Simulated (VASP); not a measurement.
# Sc (P6_3/mmc) in VASP: further runs

The runs below take Sc through single point, with r2SCAN.

All numbers are computed with VASP 6.6.1; they aren't measurements. Logs are shortened: lines on timing, memory, paths and dates and some standing lists are left out, and cuts for length are marked.

## (1) The cell of the first run

The structure is hexagonal, space group P6_3/mmc (No. 194). The conventional cell has a = 3.328 Å, b = 3.328 Å, c = 5.212 Å, α = 90.00°, β = 90.00°, γ = 120.00°. Sc (site symmetry -6m2) has 12 Sc at 3.24 to 3.33 Å within 4.3 Å.

## (2) Single point, r2SCAN

Contents of POSCAR:

```
Sc
1.0
    3.3280716152      0.0000000000      0.0000000000
   -1.6640358076      2.8821945644      0.0000000000
    0.0000000000      0.0000000000      5.2121495536
Sc
2
Direct
    0.3333333333      0.6666666667      0.2500000000
    0.6666666667      0.3333333333      0.7500000000
```

Contents of INCAR.step1:

```
PREC = Accurate
ENCUT = 520
ISMEAR = -1
SIGMA = 0.6
LREAL = False
LASPH = True
NELM = 60
NBANDS = 18
GGA = PE
ALGO = Normal
EDIFF = 1E-4
LWAVE = True
LCHARG = False
```

Contents of INCAR.step2:

```
PREC = Accurate
ENCUT = 520
EDIFF = 1E-6
ISMEAR = -1
SIGMA = 0.6
LREAL = False
LASPH = True
NELM = 60
ALGO = Normal
ISIF = 2
LWAVE = False
LCHARG = False
METAGGA = R2SCAN
LMIXTAU = True
NBANDS = 18
ISTART = 1
```

Contents of KPOINTS:

```
regular mesh
0
Gamma
  11 11 6
```

Potentials or basis: VASP PAW PBE potentials, release 64 (Sc_sv).

On the command line:

```console
$ cat potpaw_PBE.64/Sc_sv/POTCAR > POTCAR
$ cp INCAR.step1 INCAR
$ mpirun -np 1 vasp_std > vasp.out
$ cp INCAR.step2 INCAR
$ mpirun -np 1 vasp_std > vasp.out
```

OUTCAR:

```text
PREC = Accurate
   ENCUT = 520
   EDIFF = 1E-6
   ISMEAR = -1
   LREAL = False
   LASPH = True
   NELM = 60
   ISIF = 2
   METAGGA = R2SCAN
   ISTART = 1

 ion  position               nearest neighbor table
   1  0.333  0.667  0.250-   2 3.24   2 3.24   2 3.24   2 3.24   2 3.24   2 3.24
   2  0.667  0.333  0.750-   1 3.24   1 3.24   1 3.24   1 3.24   1 3.24   1 3.24

  LATTYP: Found a hexagonal cell.
 ALAT       =     3.3280716152
 C/A-ratio  =     1.5661170060

  Lattice vectors:

 A1 = (   3.3280716152,   0.0000000000,   0.0000000000)
 A2 = (  -1.6640358076,   2.8821945644,   0.0000000000)
 A3 = (   0.0000000000,   0.0000000000,   5.2121495536)

Analysis of symmetry for initial positions (statically):
=====================================================================
 Subroutine PRICEL returns:
 Original cell was already a primitive cell.

 Routine SETGRP: Setting up the symmetry group for a
 hexagonal supercell.

 Subroutine GETGRP returns: Found 24 space group operations
 (whereof 12 operations were pure point group operations)
 out of a pool of 24 trial point group operations.

The static configuration has the point symmetry D_3d.
 The point group associated with its full space group is D_6h.

Analysis of symmetry for dynamics (positions and initial velocities):
=====================================================================
 Subroutine PRICEL returns:
 Original cell was already a primitive cell.

 Routine SETGRP: Setting up the symmetry group for a
 hexagonal supercell.

 Subroutine GETGRP returns: Found 24 space group operations
 (whereof 12 operations were pure point group operations)
 out of a pool of 24 trial point group operations.

The dynamic configuration has the point symmetry D_3d.
 The point group associated with its full space group is D_6h.

 Subroutine INISYM returns: Found 24 space group operations
 (whereof 12 operations are pure point group operations),
 and found     1 'primitive' translations

----------------------------------------------------------------------------------------

                                     Primitive cell

  volume of cell :      49.9957

  direct lattice vectors                    reciprocal lattice vectors
     3.328071615  0.000000000  0.000000000     0.300474303  0.173478920  0.000000000
    -1.664035808  2.882194564  0.000000000     0.000000000  0.346957840  0.000000000
     0.000000000  0.000000000  5.212149554     0.000000000  0.000000000  0.191859422

  length of vectors
     3.328071615  3.328071615  5.212149554     0.346957840  0.346957840  0.191859422

  position of ions in fractional coordinates (direct lattice)
     0.333333333  0.666666667  0.250000000
     0.666666667  0.333333333  0.750000000

  ion indices of the primitive-cell ions
   primitive index   ion index
                 1           1
                 2           2

----------------------------------------------------------------------------------------

 KPOINTS: regular mesh

Automatic generation of k-mesh.
 Grid dimensions read from file:
 generate k-points for:   11   11    6

 Generating k-lattice:

  Cartesian coordinates                     Fractional coordinates (reciprocal lattice)
     0.027315846  0.015770811  0.000000000     0.090909091  0.000000000  0.000000000
     0.000000000  0.031541622  0.000000000     0.000000000  0.090909091  0.000000000
     0.000000000  0.000000000  0.031976570     0.000000000  0.000000000  0.166666667

  Length of vectors
     0.031541622  0.031541622  0.031976570

  Shift w.r.t. Gamma in fractional coordinates (k-lattice)
     0.000000000  0.000000000  0.000000000

 Subroutine IBZKPT returns following result:
 ===========================================

 Found     64 irreducible k-points:

 Following reciprocal coordinates:
            Coordinates               Weight
  0.000000  0.000000  0.000000      1.000000
  0.090909  0.000000  0.000000      6.000000
  0.181818  0.000000  0.000000      6.000000
  0.272727  0.000000  0.000000      6.000000
  0.363636 -0.000000  0.000000      6.000000
  0.454545  0.000000  0.000000      6.000000
[... 16 lines left out ...]
  0.090909  0.090909  0.166667     12.000000
  0.181818  0.090909  0.166667     24.000000
 [... further k-points ...]
   k-points           NKPTS =     64   k-points in BZ     NKDIM =     64   number of bands    NBANDS=     18
   number of dos      NEDOS =    301   number of ions     NIONS =      2
   total plane-waves  NPLWV =  31360
   dimension x,y,z NGX =    28 NGY =   28 NGZ =   40
   dimension x,y,z NGXF=    56 NGYF=   56 NGZF=   80
   ions per type =               2
   NGX,Y,Z   is equivalent  to a cutoff of  13.99, 13.99, 12.76 a.u.
   NGXF,Y,Z  is equivalent  to a cutoff of  27.97, 27.97, 25.52 a.u.
 SYSTEM =  unknown system
   PREC   = accura    normal or accurate (medium, high low for compatibility)
   ISTART =      1    job   : 0-new  1-cont  2-samecut
   ICHARG =      0    charge: 1-file 2-atom 10-const
   ISPIN  =      1    spin polarized calculation?
   LNONCOLLINEAR =      F non collinear calculations
   LSORBIT =      F    spin-orbit coupling
   LASPH  =      T    aspherical Exc in radial PAW
   ENCUT  =  520.0 eV  38.22 Ry    6.18 a.u.   6.19  6.19  9.69*2*pi/ulx,y,z
   NELM   =     60;   NELMIN=  2; NELMDL=  0     # of ELM steps
   EDIFF  = 0.1E-05   stopping-criterion for ELM
   LREAL  =      F    real-space projection
   EDIFFG = 0.1E-04   stopping-criterion for IOM
   NSW    =      0    number of steps for IOM
   IBRION =     -1    ionic relax: 0-MD 1-quasi-New 2-CG
   NFREE  =      0    steps in history (QN), initial steepest desc. (CG)
   ISIF   =      2    stress and relaxation
   ISYM   =      2    0-nonsym 1-usesym 2-fastsym
   POTIM  = 0.5000    time-step for ionic-motion
   TEBEG  =    0.0;   TEEND  =   0.0 temperature during run
   PSTRESS=    0.0 pullay stress
   NELECT =      22.0000    total number of electrons
   NUPDOWN=      -1.0000    fix difference up-down
   EMIN   =  10.00;   EMAX   =-10.00  energy-range for DOS
   EFERMI =   0.00;   METHOD = LEGACY
   ISMEAR =    -1;   SIGMA  =   0.60  broadening in eV -4-tet -1-fermi 0-gaus
   EFERMI_NEDOS =   21; number of points for ismear=-14 and -15
   IALGO  =     38    algorithm
   IMIX   =      4    mixing-type and parameters
     AMIX     =   0.40;   BMIX     =  1.00
     AMIX_MAG =   1.60;   BMIX_MAG =  1.00
  volume/ion in A,a.u.               =      25.00       168.69
  Fermi-wavevector in a.u.,A,eV,Ry     =   1.245197  2.353081 21.096050  1.550516
  Thomas-Fermi vector in A             =   2.379430
   LORBIT       =      0    0 simple, 1 ext, 2 COOP (PROOUT), +10 PAW based schemes
   METAGGA = R2SCAN    functional components
   LHFCALC =     F    Hartree Fock is set to
   AEXX    =    0.0000 exact exchange contribution
   IVDW    =     0    specifies the selected vdW correction
   LEPSILON=     F    determine dielectric tensor
   LRPA    =     F    only Hartree local field effects (RPA)
 non-spin polarized calculation
  energy-cutoff  :      520.00
  volume of cell :       50.00
 maximum number of plane-waves:      1375
 NGX is ok and might be reduce to    28
   NGX = 13   NGY = 13   NGZ = 19

 number of electron      21.9999997 magnetization

 Free energy of the ion-electron system (eV)
  ---------------------------------------------------
  ext. energy  EPLUGINS =         0.00000000
  ---------------------------------------------------
  free energy    TOTEN  =       -24.39061554 eV

  energy without entropy =      -21.30736779  energy(sigma->0) =      -22.84899166

 E-fermi :   3.7090     XC(G=0): -10.5158

 val. band max:        3.6926082601   @ k =   0.2727   0.1818   0.3333
 cond. band min:       3.7229710681   @ k =   0.2727   0.2727   0.3333
 fundamental gap:      0.0303628080
 Fermi energy:         3.7090167797

 k-point     1 :       0.0000    0.0000    0.0000
  band No.  band energies     occupation
      1     -47.6436      2.00000
      2     -47.5738      2.00000
      3     -25.5282      2.00000
      4     -25.1700      2.00000
      5     -25.1700      2.00000
      6     -25.1055      2.00000
[... 10 lines left out ...]
     17       6.3912      0.02263
     18       6.3912      0.02263

 k-point     2 :       0.0909    0.0000    0.0000
  band No.  band energies     occupation
      1     -47.6397      2.00000
      2     -47.5725      2.00000
      3     -25.5173      2.00000
      4     -25.1911      2.00000
      5     -25.1772      2.00000
      6     -25.1276      2.00000
[... 10 lines left out ...]
     17       6.2345      0.02928
     18       6.2739      0.02745

 k-point     3 :       0.1818    0.0000    0.0000
  band No.  band energies     occupation
      1     -47.6291      2.00000
      2     -47.5691      2.00000
      3     -25.4862      2.00000
      4     -25.2483      2.00000
      5     -25.1960      2.00000
      6     -25.1858      2.00000
[... 10 lines left out ...]
     17       6.3963      0.02244
     18       6.5299      0.01800

 k-point     4 :       0.2727    0.0000    0.0000
  band No.  band energies     occupation
      1     -47.6142      2.00000
      2     -47.5654      2.00000
      3     -25.4404      2.00000
      4     -25.3244      2.00000
      5     -25.2591      2.00000
      6     -25.2196      2.00000
[... 375 lines left out ...]
      4     -25.3890      2.00000
      5     -25.3069      2.00000
      6     -25.2455      2.00000
[... 10 lines left out ...]
     17       7.8572      0.00199
     18       8.0591      0.00142

 k-point    23 :       0.0909    0.0909    0.1667
  band No.  band energies     occupation
      1     -47.6283      2.00000
      2     -47.5743      2.00000
      3     -25.4746      2.00000
      4     -25.2177      2.00000
      5     -25.2027      2.00000
      6     -25.1744      2.00000
[... 10 lines left out ...]
     17       6.4790      0.01958
     18       6.6392      0.01503

 k-point    24 :       0.1818    0.0909    0.1667
  band No.  band energies     occupation
      1     -47.6161      2.00000
      2     -47.5702      2.00000
      3     -25.4474      2.00000
      4     -25.2763      2.00000
      5     -25.2578      2.00000
      6     -25.2028      2.00000
[... 10 lines left out ...]
     17       6.7043      0.01349
     18       6.9629      0.00879

 [... further k-points ...]

------------------------ aborting loop because EDIFF is reached ----------------------------------------

  FORCE on cell =-STRESS in cart. coord.  units (eV):
  Direction    XX          YY          ZZ          XY          YZ          ZX
  --------------------------------------------------------------------------------------
  -------------------------------------------------------------------------------------
  Total        0.8912538      0.8912538      1.5738244      0.0000000      0.0000000      0.0000000
  in kB       28.5613763     28.5613763     50.4352321      0.0000000      0.0000000      0.0000000
  external PRESSURE =      35.8526616 kB  Pullay stress =       0.0000000 kB

 VOLUME and BASIS-vectors are now :
 -----------------------------------------------------------------------------
  energy-cutoff  :      520.00
  volume of cell :       50.00
      direct lattice vectors                 reciprocal lattice vectors
     3.328071615  0.000000000  0.000000000     0.300474303  0.173478920  0.000000000
    -1.664035808  2.882194564  0.000000000     0.000000000  0.346957840  0.000000000
     0.000000000  0.000000000  5.212149554     0.000000000  0.000000000  0.191859422

 POSITION                                       TOTAL-FORCE (eV/Angst)
 -----------------------------------------------------------------------------------
     -0.00000      1.92146      1.30304         0.000000      0.000000      0.000000
      1.66404      0.96073      3.90911        -0.000000     -0.000000      0.000000
 -----------------------------------------------------------------------------------
    total drift:                               -0.000000      0.000000     -0.000000

  FREE ENERGIE OF THE ION-ELECTRON SYSTEM (eV)
  ---------------------------------------------------
  free  energy   TOTEN  =       -24.3906155369 eV

  energy  without entropy=      -21.3073677871  energy(sigma->0) =      -22.84899166
```

It took 93 s on 1 thread of Intel Xeon 6975P-C (Granite Rapids), shared host; peak memory 0.2 GiB.

Results:

| Item | Value |
| --- | --- |
| Free energy | -24.3906 eV |
| Pressure | 3.6 GPa |
| Band gap on the k mesh | zero (bands 11 and 12 overlap by 1.56 eV) |

Caveat: the highest band isn't always empty, so the run may have too few bands; the cell stands under pressure; so wide a smearing shifts energies and pressures; the PAW data sets were made with another functional, which shifts forces and pressure a little.

## (3) Single point, r2SCAN

POSCAR is that of step 2.

Contents of INCAR.step1:

```
  ALGO = Normal
  EDIFF = 1E-4
  ENCUT = 520
  GGA = PE
  ISMEAR = -1
  LASPH = True
  LCHARG = False
  LREAL = False
  LWAVE = True
  NBANDS = 18
  NELM = 100
  PREC = Accurate
  SIGMA = 1.0
```

Contents of INCAR.step2:

```
  ALGO = Normal
  EDIFF = 1E-6
  ENCUT = 520
  ISIF = 2
  ISMEAR = -1
  ISTART = 1
  LASPH = True
  LCHARG = True
  LELF = True
  LMIXTAU = True
  LREAL = False
  LVHAR = True
  LWAVE = False
  METAGGA = R2SCAN
  NBANDS = 18
  NELM = 100
  PREC = Accurate
  SIGMA = 1.0
```

Contents of KPOINTS:

```
k-points
0
Gamma
  11 11 6
```

Potentials or basis: VASP PAW PBE potentials, release 64 (Sc_sv).

On the command line:

```console
$ cat potpaw_PBE.64/Sc_sv/POTCAR > POTCAR
$ cp INCAR.step1 INCAR
$ mpirun -np 1 vasp_std > vasp.out
$ cp INCAR.step2 INCAR
$ mpirun -np 1 vasp_std > vasp.out
```

Wall time 2.5 min (1 thread of Intel Xeon 6975P-C (Granite Rapids), shared host); peak memory 0.2 GiB.

The run converged. Its results:

* Free energy: -26.9160 eV
* Pressure: 7.2 GPa
* Band gap on the k mesh: zero (bands 11 and 12 overlap by 1.61 eV)

Stress tensor (GPa, compression positive):
```
6.26 0.00 0.00
0.00 6.26 0.00
0.00 0.00 9.08
```

Levels at points of the mesh, in eV from the Fermi level:
| k point | band 6 | band 7 | band 8 | band 9 | band 10 | band 11 | band 12 | band 13 | band 14 | band 15 |
| --- | --- | --- | --- | --- | --- | --- | --- | --- | --- | --- |
| (0.00, 0.00, 0.00) | -28.42 | -28.42 | -28.40 | -5.45 | -1.54 | 0.42 | 2.14 | 2.14 | 2.40 | 2.63 |
| (0.00, 0.00, 0.50) | -28.45 | -28.45 | -28.45 | -3.84 | -3.84 | 1.35 | 1.35 | 2.07 | 2.07 | 2.07 |

Caveat: the highest band isn't always empty, so the run may have too few bands; the cell stands under pressure; so wide a smearing shifts energies and pressures; the PAW data sets were made with another functional, which shifts forces and pressure a little.

## (4) Single point, r2SCAN

POSCAR is that of step 3.

Contents of INCAR.step1:

```
PREC = Accurate
ENCUT = 520
ISMEAR = 0
SIGMA = 0.01
LREAL = F
LASPH = T
NELM = 100
NBANDS = 18
GGA = PE
ALGO = Normal
EDIFF = 1E-4
LWAVE = T
LCHARG = F
```

Contents of INCAR.step2:

```
PREC = Accurate
ENCUT = 520
EDIFF = 1E-6
ISMEAR = 0
SIGMA = 0.01
LREAL = F
LASPH = T
NELM = 100
ALGO = Normal
ISIF = 2
LWAVE = F
LCHARG = F
METAGGA = R2SCAN
LMIXTAU = T
NBANDS = 18
ISTART = 1
```

Contents of KPOINTS:

```
regular mesh
0
Gamma
  11 11 6
```

On the command line:

```console
$ cat potpaw_PBE.64/Sc_sv/POTCAR > POTCAR
$ cp INCAR.step1 INCAR
$ mpirun -np 1 vasp_std > vasp.out
$ cp INCAR.step2 INCAR
$ mpirun -np 1 vasp_std > vasp.out
```

Wall time 90 s (1 thread of Intel Xeon 6975P-C (Granite Rapids), shared host); peak memory 0.2 GiB.

The run converged. Its results:

| Property | Result |
| --- | --- |
| Free energy | -22.7115 eV |
| Pressure | -0.1 GPa |
| Band gap on the k mesh | zero (bands 11 and 12 overlap by 1.52 eV) |

Stress tensor (GPa, compression positive):
```
 0.05  0.00  0.00
 0.00  0.05  0.00
 0.00  0.00 -0.36
```

Levels at points of the mesh, in eV from the Fermi level:
```tsv
k point	band 8	band 9	band 10	band 11	band 12	band 13	band 14	band 15
(0.00, 0.00, 0.00)	-28.99	-5.49	-1.69	0.38	1.79	1.79	2.03	2.25
(0.00, 0.00, 0.50)	-29.04	-3.88	-3.88	1.07	1.07	1.71	1.71	1.71
```

Caveat: the PAW data sets were made with another functional, which shifts forces and pressure a little.

## (5) Overview

| smearing | gap on the mesh (eV) | pressure (GPa) |
| --- | --- | --- |
| fermi-dirac 0.6 eV | none | 3.6 |
| fermi-dirac 1 eV | none | 7.2 |
| gaussian 0.01 eV | none | -0.1 |

Alike in all rows: task single point; level r2SCAN; potentials or basis VASP PAW PBE potentials, release 64 (Sc_sv); no spin polarisation; cell as given; k mesh 11 × 11 × 6; cutoff (eV) 520.

Caveats: the PAW data sets were made with another functional, which shifts forces and pressure a little; the highest band isn't always empty, so the run may have too few bands (at least some runs); the cell stands under pressure (at least some runs); so wide a smearing shifts energies and pressures (at least some runs).

Absolute energies hang on the potentials; compare differences alone.

The gap in the log of VASP goes by the Fermi energy; the results here count the filled bands.

Follow-up:

There is a warning in the output of one of the VASP runs behind these results (Sc, r2SCAN, 11×11×6 mesh):

```
Your highest band is occupied at some k-points! Unless you are
performing a calculation for an insulator or semiconductor, without
unoccupied bands, you have included TOO FEW BANDS!! Please increase
the parameter NBANDS in file INCAR to ensure that the highest band
is unoccupied at all k-points. It is always recommended to include
a few unoccupied bands to accelerate the convergence of
molecular-dynamics runs (even for insulators or semiconductors),
since the presence of unoccupied bands improves wavefunction
prediction and helps to suppress 'band-crossings'.
```

With 18 bands the highest one wasn't always empty. A run without an empty band can't tell whether further states should be occupied, and if they should, its results are off.

So the calculation was run again with this line in the INCAR, all else as before:

```
NBANDS = 26
```

The warning no longer appears.

|  | first run | second run |
| --- | --- | --- |
| energy per atom, σ → 0 (eV) | -11.6263 | -11.6039 |
| pressure (GPa) | 7.20 | 7.60 |

With the change the energy per atom rises by 0.0224 eV and the pressure rises by 0.40 GPa. As far as this setting goes, the second run's values are the better ones. The other settings and the input cell are as before, and weren't tested.

Both runs used VASP 6.6.1, the later one in a build with local bug fixes that don't change this comparison. The second took 166 s on one core of an Intel Xeon 6975P-C, on a shared host.
